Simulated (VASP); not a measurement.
# BiSb2Se (P6/mmm) in VASP: further runs, part 2 of 2

VASP 6.6.1. The steps go on from the part before.

## (4) Relaxation of cell and atoms, PBE

This run uses another cell than the first one, of 29.92 Å³/atom.

File INCAR:

```
PREC     = Accurate       # precision mode
ENCUT    = 600            # plane-wave cutoff, eV
EDIFF    = 1E-7           # SCF threshold, eV
ISMEAR   = 0              # smearing method
SIGMA    = 0.1            # smearing width, eV
LREAL    = F              # projectors in reciprocal space
LASPH    = T              # aspherical terms in the spheres
NELM     = 100            # most SCF steps
ALGO     = Normal         # electronic algorithm
ISIF     = 3              # what is computed and relaxed
LWAVE    = F              # write WAVECAR
LCHARG   = F              # write CHGCAR
GGA      = PE             # functional
IBRION   = 2              # ionic algorithm
NSW      = 90             # ionic steps
EDIFFG   = -0.04          # ionic threshold
```

File KPOINTS:

```
Automatic mesh
0
Gamma
  6 6 2
```

File POSCAR:

```
BiSb2Se
1.0
    3.9573750100      0.0000000000      0.0000000000
   -1.9786875000      3.4271872900      0.0000000000
    0.0000000000      0.0000000000      8.8243717800
Sb Bi Se
2 1 1
Direct
    0.0000000000      0.0000000000      0.1785369600
    0.0000000000      0.0000000000      0.8214630400
    0.0000000000      0.0000000000      0.5000000000
    0.0000000000      0.0000000000      0.0000000000
```

Potentials or basis: VASP PAW PBE potentials, release 64 (Sb, Bi_d, Se).

The run is started by

```
cat potpaw_PBE.64/Sb/POTCAR potpaw_PBE.64/Bi_d/POTCAR potpaw_PBE.64/Se/POTCAR > POTCAR
mpirun -np 1 vasp_std > vasp.out
```

OUTCAR:

```text
PREC = Accurate
   ENCUT = 600
   EDIFF = 1E-7
   ISMEAR = 0
   LREAL = F
   LASPH = T
   NELM = 100
   ISIF = 3
   GGA = PE
   IBRION = 2
   NSW = 90
   EDIFFG = -0.04

 ion  position               nearest neighbor table
   1  0.000  0.000  0.179-   4 1.58   3 2.84   2 3.15
   2  0.000  0.000  0.821-   4 1.58   3 2.84   1 3.15
   3  0.000  0.000  0.500-   1 2.84   2 2.84
   4  0.000  0.000  0.000-   1 1.58   2 1.58

 -----------------------------------------------------------------------------
|                                                                             |
|           W    W    AA    RRRRR   N    N  II  N    N   GGGG   !!!           |
|           W    W   A  A   R    R  NN   N  II  NN   N  G    G  !!!           |
|           W    W  A    A  R    R  N N  N  II  N N  N  G       !!!           |
|           W WW W  AAAAAA  RRRRR   N  N N  II  N  N N  G  GGG   !            |
|           WW  WW  A    A  R   R   N   NN  II  N   NN  G    G                |
|           W    W  A    A  R    R  N    N  II  N    N   GGGG   !!!           |
|                                                                             |
|     The distance between some ions is very small. Please check the          |
|     nearest-neighbor list in the OUTCAR file.                               |
|     I HOPE YOU KNOW WHAT YOU ARE DOING!                                     |
|                                                                             |
 -----------------------------------------------------------------------------

  LATTYP: Found a hexagonal cell.
 ALAT       =     3.9573750100
 C/A-ratio  =     2.2298548300

  Lattice vectors:

 A1 = (   3.9573750100,   0.0000000000,   0.0000000000)
 A2 = (  -1.9786875000,   3.4271872900,   0.0000000000)
 A3 = (   0.0000000000,   0.0000000000,   8.8243717800)

Analysis of symmetry for initial positions (statically):
=====================================================================
 Subroutine PRICEL returns:
 Original cell was already a primitive cell.

 Routine SETGRP: Setting up the symmetry group for a
 hexagonal supercell.

 Subroutine GETGRP returns: Found 24 space group operations
 (whereof 24 operations were pure point group operations)
 out of a pool of 24 trial point group operations.

The static configuration has the point symmetry D_6h.

Analysis of symmetry for dynamics (positions and initial velocities):
=====================================================================
 Subroutine PRICEL returns:
 Original cell was already a primitive cell.

 Routine SETGRP: Setting up the symmetry group for a
 hexagonal supercell.

 Subroutine GETGRP returns: Found 24 space group operations
 (whereof 24 operations were pure point group operations)
 out of a pool of 24 trial point group operations.

The dynamic configuration has the point symmetry D_6h.

 Subroutine INISYM returns: Found 24 space group operations
 (whereof 24 operations are pure point group operations),
 and found     1 'primitive' translations

----------------------------------------------------------------------------------------

                                     Primitive cell

  volume of cell :     119.6820

  direct lattice vectors                    reciprocal lattice vectors
     3.957375010  0.000000000  0.000000000     0.252692757  0.145892231  0.000000000
    -1.978687500  3.427187290  0.000000000     0.000000000  0.291784462  0.000000000
     0.000000000  0.000000000  8.824371780     0.000000000  0.000000000  0.113322515
[... 50 lines left out ...]
  0.333333  0.166667  0.000000     12.000000
  0.333333  0.333333  0.000000      2.000000
  0.000000  0.000000  0.500000      1.000000
  0.166667  0.000000  0.500000      6.000000
  0.333333  0.000000  0.500000      6.000000
  0.500000  0.000000  0.500000      3.000000
  0.166667  0.166667  0.500000      6.000000
  0.333333  0.166667  0.500000     12.000000
  0.333333  0.333333  0.500000      2.000000
   k-points           NKPTS =     14   k-points in BZ     NKDIM =     14   number of bands    NBANDS=     19
   number of dos      NEDOS =    301   number of ions     NIONS =      4
   total plane-waves  NPLWV =  71680
   dimension x,y,z NGX =    32 NGY =   32 NGZ =   70
   dimension x,y,z NGXF=    64 NGYF=   64 NGZF=  140
   ions per type =               2   1   1
   NGX,Y,Z   is equivalent  to a cutoff of  13.44, 13.44, 13.19 a.u.
   NGXF,Y,Z  is equivalent  to a cutoff of  26.89, 26.89, 26.38 a.u.
 SYSTEM =  unknown system
   PREC   = accura    normal or accurate (medium, high low for compatibility)
   ISTART =      0    job   : 0-new  1-cont  2-samecut
   ICHARG =      2    charge: 1-file 2-atom 10-const
   ISPIN  =      1    spin polarized calculation?
   LNONCOLLINEAR =      F non collinear calculations
   LSORBIT =      F    spin-orbit coupling
   LASPH  =      T    aspherical Exc in radial PAW
   ENCUT  =  600.0 eV  44.10 Ry    6.64 a.u.   7.90  7.90 17.62*2*pi/ulx,y,z
   NELM   =    100;   NELMIN=  2; NELMDL= -5     # of ELM steps
   EDIFF  = 0.1E-06   stopping-criterion for ELM
   LREAL  =      F    real-space projection
   EDIFFG = -.4E-01   stopping-criterion for IOM
   NSW    =     90    number of steps for IOM
   IBRION =      2    ionic relax: 0-MD 1-quasi-New 2-CG
   NFREE  =      1    steps in history (QN), initial steepest desc. (CG)
   ISIF   =      3    stress and relaxation
   ISYM   =      2    0-nonsym 1-usesym 2-fastsym
   POTIM  = 0.5000    time-step for ionic-motion
   TEBEG  =    0.0;   TEEND  =   0.0 temperature during run
   PSTRESS=    0.0 pullay stress
   NELECT =      31.0000    total number of electrons
   NUPDOWN=      -1.0000    fix difference up-down
   EMIN   =  10.00;   EMAX   =-10.00  energy-range for DOS
   EFERMI =   0.00;   METHOD = LEGACY
   ISMEAR =     0;   SIGMA  =   0.10  broadening in eV -4-tet -1-fermi 0-gaus
   EFERMI_NEDOS =   21; number of points for ismear=-14 and -15
   IALGO  =     38    algorithm
   IMIX   =      4    mixing-type and parameters
     AMIX     =   0.40;   BMIX     =  1.00
     AMIX_MAG =   1.60;   BMIX_MAG =  1.00
  volume/ion in A,a.u.               =      29.92       201.91
  Fermi-wavevector in a.u.,A,eV,Ry     =   1.043564  1.972050 14.817098  1.089026
  Thomas-Fermi vector in A             =   2.178279
   LORBIT       =      0    0 simple, 1 ext, 2 COOP (PROOUT), +10 PAW based schemes
   GGA     = PE    functional components
   LHFCALC =     F    Hartree Fock is set to
   AEXX    =    0.0000 exact exchange contribution
   IVDW    =     0    specifies the selected vdW correction
   LEPSILON=     F    determine dielectric tensor
   LRPA    =     F    only Hartree local field effects (RPA)
 conjugate gradient relaxation of ions
 non-spin polarized calculation
 Gauss-broadening in eV      SIGMA  =   0.10
  energy-cutoff  :      600.00
  volume of cell :      119.68
 maximum number of plane-waves:      4025
 NGX is ok and might be reduce to    32
   NGX = 15   NGY = 15   NGZ = 35

--------------------------------------- Ionic step        1  -------------------------------------------

 number of electron      31.0000006 magnetization

 Free energy of the ion-electron system (eV)
  ---------------------------------------------------
  ext. energy  EPLUGINS =         0.00000000
  ---------------------------------------------------
  free energy    TOTEN  =        30.62957171 eV

  energy without entropy =       30.65168192  energy(sigma->0) =       30.64062682

------------------------ aborting loop because EDIFF is reached ----------------------------------------

  FORCE on cell =-STRESS in cart. coord.  units (eV):
  Direction    XX          YY          ZZ          XY          YZ          ZX
  --------------------------------------------------------------------------------------
  -------------------------------------------------------------------------------------
  Total        0.5848229      0.5848229    289.5261763      0.0000000     -0.0000000     -0.0000000
  in kB        7.8289961      7.8289961   3875.8733252      0.0000000     -0.0000000     -0.0000000
  external PRESSURE =    1297.1771058 kB  Pullay stress =       0.0000000 kB
[... 1346 lines left out ...]
      6      -4.5050      2.00000
[... 11 lines left out ...]
     18       5.4076      2.00000
     19       6.2968      2.00000

[... ionic steps 4 to 54 ...]

--------------------------------------- Ionic step       55  -------------------------------------------

 number of electron      30.9999991 magnetization

------------------------ aborting loop because EDIFF is reached ----------------------------------------
[... 71 lines left out ...]
--------------------------------------- Ionic step       57  -------------------------------------------

 number of electron      30.9999991 magnetization

 Free energy of the ion-electron system (eV)
  ---------------------------------------------------
  ext. energy  EPLUGINS =         0.00000000
  ---------------------------------------------------
  free energy    TOTEN  =       -14.79564379 eV

  energy without entropy =      -14.78180831  energy(sigma->0) =      -14.78872605

 E-fermi :   6.4982     XC(G=0):  -9.8392

 val. band max:        6.4775338569   @ k =   0.3333   0.0000   0.0000
 cond. band min:       6.6282676312   @ k =   0.3333   0.0000   0.0000
 fundamental gap:      0.1507337742
 Fermi energy:         6.4981600624
[... 337 lines left out ...]
  FREE ENERGIE OF THE ION-ELECTRON SYSTEM (eV)
  ---------------------------------------------------
  free  energy   TOTEN  =       -14.7956437931 eV

  energy  without entropy=      -14.7818083094  energy(sigma->0) =      -14.78872605

 reached required accuracy - stopping structural energy minimisation
```

Run time: 25 min. Hardware: 1 thread of AMD EPYC 9R45 (Zen 5), shared host; peak memory 0.28 GiB.

Results:

```
Free energy                           : -14.7956 eV
Relaxed volume                        : 28.70 Å³/atom
Relaxed cell                          : a = 3.336 Å, b = 3.336 Å, c = 11.914 Å, α = 90.00°, β = 90.00°, γ = 120.00°
Space group after relaxing (to 0.1 Å) : P6/mmm (No. 191)
Pressure after relaxing               : -0.1 GPa
Largest force after relaxing          : 0.014 eV/Å
```

Forces in eV/Å, atoms in the order of the input:
```
Sb   0.000  0.000 -0.014
Sb   0.000  0.000  0.014
Bi   0.000  0.000  0.000
Se   0.000  0.000  0.000
```

Final structure:
```
CELL_PARAMETERS angstrom
3.33553 0.00000 0.00000
-1.66777 2.88865 0.00000
0.00000 0.00000 11.91411
ATOMIC_POSITIONS crystal
Sb 0.00000 0.00000 0.76599
Sb 0.00000 0.00000 0.23401
Bi 0.00000 0.00000 0.50000
Se 0.00000 0.00000 0.00000
```

Caveat: the highest band isn't always empty, so the run may have too few bands; a cell axis changed by over 15 % at a fixed basis, so the end point is rough; spin-orbit coupling is left out, which moves the levels of the heavy elements.

## (5) Overview

| task | cell | cutoff (eV) | gap on the mesh (eV) | pressure (GPa) | largest force (eV/Å) |
| --- | --- | --- | --- | --- | --- |
| single point | a = 3.334, b = 3.334, c = 11.925 Å, angles 90.0, 90.0, 120.0°, 4 atoms, atomic positions A | 520 | none | -0.1 | - |
| single point | a = 3.957, b = 3.957, c = 8.824 Å, angles 90.0, 90.0, 120.0°, 4 atoms, atomic positions B | 520 | none | 129.7 | 88.35 |
| relaxation of cell and atoms | relaxed from a = 3.957, b = 3.957, c = 8.824 Å, angles 90.0, 90.0, 120.0°, 4 atoms, atomic positions B | 600 | - | -0.1 | 0.01 |

Alike in all rows: level PBE; potentials or basis VASP PAW PBE potentials, release 64 (Sb, Bi_d, Se); no spin polarisation; k mesh 6 × 6 × 2; smearing gaussian 0.1 eV.

Caveats: some runs use coarse meshes; spin-orbit coupling is left out, which moves the levels of the heavy elements; atoms lie so close that the PAW spheres overlap strongly, which falsifies energies and pressures (at least some runs); the stress differs along the axes, from 1 to 388 GPa (at least some runs); this functional lacks dispersion, which binds layers or chains, so the pressure and a relaxed spacing across them are unreliable (at least some runs); forces of over 1 eV/Å act on the atoms, so gaps and moduli don't describe the material at rest (at least some runs); the highest band isn't always empty, so the run may have too few bands (at least some runs); a cell axis changed by over 15 % at a fixed basis, so the end point is rough (at least some runs).

Absolute energies hang on the potentials; compare differences alone.

The gap in the log of VASP goes by the Fermi energy; the results here count the filled bands.

Follow-up:

The output of one of the VASP runs behind these results (BiSb2Se, PBE, 6×6×2 mesh) holds a warning:

```
Your highest band is occupied at some k-points! Unless you are
performing a calculation for an insulator or semiconductor, without
unoccupied bands, you have included TOO FEW BANDS!! Please increase
the parameter NBANDS in file INCAR to ensure that the highest band
is unoccupied at all k-points. It is always recommended to include
a few unoccupied bands to accelerate the convergence of
molecular-dynamics runs (even for insulators or semiconductors),
since the presence of unoccupied bands improves wavefunction
prediction and helps to suppress 'band-crossings'.
```

With 19 bands the highest one wasn't always empty. A run without an empty band can't tell whether further states should be occupied, and if they should, its results are off.

The run was repeated with this line in the INCAR, all else as before:

```
NBANDS = 27
```

The warning no longer appears.

|  | first run | second run |
| --- | --- | --- |
| energy per atom, σ → 0 (eV) | -3.6972 | -3.6970 |
| relaxed volume per atom (Å³) | 28.70 | 28.69 |
| relaxed length of the first cell vector (Å) | 3.336 | 3.336 |
| relaxed length of the third cell vector (Å) | 11.914 | 11.913 |

Here the values hardly move, which could only be known by checking.

Both runs used VASP 6.6.1, the later one in a build with local bug fixes. The second took 28 min on one core of an Intel Xeon 6975P-C, on a shared host.
